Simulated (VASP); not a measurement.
Here is a VASP 6.6.1 calculation.

Contents of INCAR:

```
SYSTEM = Al9H
ALGO     = Normal         ! electronic algorithm
DIPOL    = 0.5 0.5 0.421
EDIFF    = 1E-6           ! SCF threshold, eV
EDIFFG   = -0.025         ! ionic threshold
ENCUT    = 520            ! plane-wave cutoff, eV
GGA      = PE             ! functional
IBRION   = 2              ! ionic algorithm
IDIPOL   = 3            
ISIF     = 2              ! what is computed and relaxed
ISMEAR   = 0              ! smearing method
LASPH    = .TRUE.         ! aspherical terms in the spheres
LCHARG   = .FALSE.        ! write CHGCAR
LDIPOL   = .TRUE.       
LREAL    = .FALSE.        ! projectors in reciprocal space
LWAVE    = .FALSE.        ! write WAVECAR
NELM     = 60             ! most SCF steps
NSW      = 50             ! ionic steps
PREC     = Accurate       ! precision mode
SIGMA    = 0.1            ! smearing width, eV
```

File KPOINTS:

```
k-points
0
G
  9 9 1
  0 0 0
```

Contents of POSCAR:

```
Al9H
1.0
    2.8535431556      0.0000000000      0.0000000000
   -1.4267715778      2.4712408635      0.0000000000
    0.0000000000      0.0000000000     34.2605580981
Al H
9 1
Selective dynamics
Direct
    0.3333333333      0.6666666667      0.1167523304  F F F
    0.0000000000      0.0000000000      0.1852090274  F F F
    0.6666666667      0.3333333333      0.2536657244  F F F
    0.0000000000      0.0000000000      0.3221224214  F F F
    0.3333333333      0.6666666667      0.3899858430  F F F
    0.0000000000      0.0000000000      0.4578168584  F F F
    0.6666666667      0.3333333333      0.5268325047  F F F
    0.0000000000      0.0000000000      0.5950901730  F F F
    0.3333333333      0.6666666667      0.6643370500  T T T
    1.1666666667      0.8333333333      0.7001762908  F F T
```

Potentials or basis: VASP PAW PBE potentials, release 64 (Al, H).

Run with:

```console
$ cat potpaw_PBE.64/Al/POTCAR potpaw_PBE.64/H/POTCAR > POTCAR
$ mpirun -np 1 vasp_std > vasp.out
```

Problem. What does it give for the energy gained by relaxing?

Solution. 22.8 meV/atom.

The path:
```csv
step,energy change (eV),largest force on free atoms (eV/Å),pressure (GPa)
1,0.0000,2.5195,0.53
2,-0.1762,0.3736,-0.14
3,-0.1834,0.0421,-0.06
4,-0.1834,0.0498,-0.06
5,-0.1836,0.0316,-0.06
6,-0.1837,0.0715,-0.05
7,-0.1837,0.0704,-0.04
8,-0.1840,0.0671,-0.04
9,-0.1844,0.0618,-0.04
10,-0.1851,0.0489,-0.02
11,-0.1860,0.0311,0.00
12,-0.1860,0.0973,0.04
13,-0.1864,0.0522,0.02
14,-0.1867,0.0566,0.03
15,-0.1867,0.0664,0.03
16,-0.1869,0.0634,0.02
17,-0.1874,0.0536,0.01
18,-0.1886,0.0402,-0.02
19,-0.1920,0.0697,-0.08
20,-0.2058,0.1630,-0.17
21,-0.2220,0.1649,-0.11
22,-0.2218,0.1435,-0.20
23,-0.2276,0.0338,-0.18
24,-0.2277,0.0126,-0.17
```

Caveat: the highest band isn't always empty, so the run may have too few bands.

Time and hardware: the PBE relaxation behind this (10 atoms in its input) needed 34 min (wall time) on one MPI rank of Intel Xeon Platinum 8488C (Sapphire Rapids). The host was shared with other jobs, which can slow a run.

A closer look at the VASP input:

The output of the VASP run above holds a warning:

```
Your highest band is occupied at some k-points! Unless you are
performing a calculation for an insulator or semiconductor, without
unoccupied bands, you have included TOO FEW BANDS!! Please increase
the parameter NBANDS in file INCAR to ensure that the highest band
is unoccupied at all k-points. It is always recommended to include
a few unoccupied bands to accelerate the convergence of
molecular-dynamics runs (even for insulators or semiconductors),
since the presence of unoccupied bands improves wavefunction
prediction and helps to suppress 'band-crossings'.
```

With 20 bands the highest one wasn't always empty. A run without an empty band can't tell whether further states should be occupied, and if they should, its results are off.

So the calculation was run again with this line in the INCAR, all else as before:

```
NBANDS = 28
```

The warning no longer appears.

|  | first run | second run |
| --- | --- | --- |
| pressure (GPa) | -0.17 | -0.22 |

Here the changes are small in absolute terms, which could only be known by checking.

Both runs used VASP 6.6.1, the later one in a build with local bug fixes. The second took 73 min on one core of an Intel Xeon Platinum 8375C, on a shared host.
